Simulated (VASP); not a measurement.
Wanted: the native input for a VASP 6.6.1 run.

| Property | Result |
| --- | --- |
| Task | single point |
| Functional | LDA |
| Potentials or basis | VASP PAW LDA potentials, release 64 (Mg_sv, O) |
| Cutoff | 600 eV |
| k mesh | 10 × 10 × 10 |
| Occupations | gaussian, width 0.05 eV |
| Spin | no spin polarisation |
| Dipole correction | no |
| Further INCAR settings | ALGO = Normal; EDIFF = 1e-06; NBANDS = 15 |

The structure of MgO lies in POSCAR:

```
MgO
1.0
    0.0934128125      2.1351500000      2.1351500000
    2.1351500000      0.0934128125      2.1351500000
    2.2285628125      2.2285628125      0.0000000000
Mg O
1 1
Direct
    0.0000000000      0.0000000000      0.0000000000
    0.5000000000      0.5000000000      0.5000000000
```

This cell differs from its parent crystal: strain +0.0875 x Voigt [0, 0, 0, 0, 0, 1].

One way to write it, as run:

INCAR

```
SYSTEM = MgO
PREC = Accurate ; ENCUT = 600
EDIFF = 1E-6 ; ISMEAR = 0
SIGMA = 0.05 ; LREAL = .False.
LASPH = .True. ; NELM = 120
ALGO = Normal ; ISIF = 2
LWAVE = .False. ; LCHARG = .False.
NBANDS = 15 ; GGA_COMPAT = .False.
```

KPOINTS

```
Automatic mesh
0
Gamma
  10 10 10
  0 0 0
```

Potentials or basis: VASP PAW LDA potentials, release 64 (Mg_sv, O).

Run with:

```console
$ cat potpaw_LDA.64/Mg_sv/POTCAR potpaw_LDA.64/O/POTCAR > POTCAR
$ mpirun -np 1 vasp_std > vasp.out
```

Results of the run:

The pressure is -11.1 GPa and the band gap on the k mesh is 3.87 eV, direct.

Caveat: the cell differs from its parent crystal (strain +0.0875 x Voigt [0, 0, 0, 0, 0, 1]); the cutoff is under 1.25 times the usual one of these potentials, so pressure, stress and relaxed cells hold a basis-set (Pulay) error.

Wall time 25 s on 1 thread of Intel(R) Xeon(R) Platinum 8559C (Emerald Rapids), on a shared host, peak memory 0.16 GiB.

A closer look at the VASP input:

There is a fault in the input of the VASP run above. ENCUT = 600 eV leaves little margin over the default cutoff (ENMAX) of the Mg_sv potential. An incomplete basis shows most in the stress, where it acts as a false pressure (Pulay stress), and so also in a relaxed cell. The usual choice for stresses is about 1.3 times the largest ENMAX.

The run was repeated with this line in the INCAR, and nothing else changed:

```
ENCUT = 650
```

|  | first run | second run |
| --- | --- | --- |
| pressure (GPa) | -11.13 | -11.48 |
| gap on the k mesh (eV) | 3.87 | 3.87 |

With the change the pressure falls by 0.35 GPa. As far as this setting goes, the second run's values are the better ones. The other settings and the input cell are as before, and weren't tested.

Both runs used VASP 6.6.1, the later one in a build with local bug fixes that don't change this comparison. The second took 31 s on one core of an Intel Xeon 6975P-C, on a shared host.
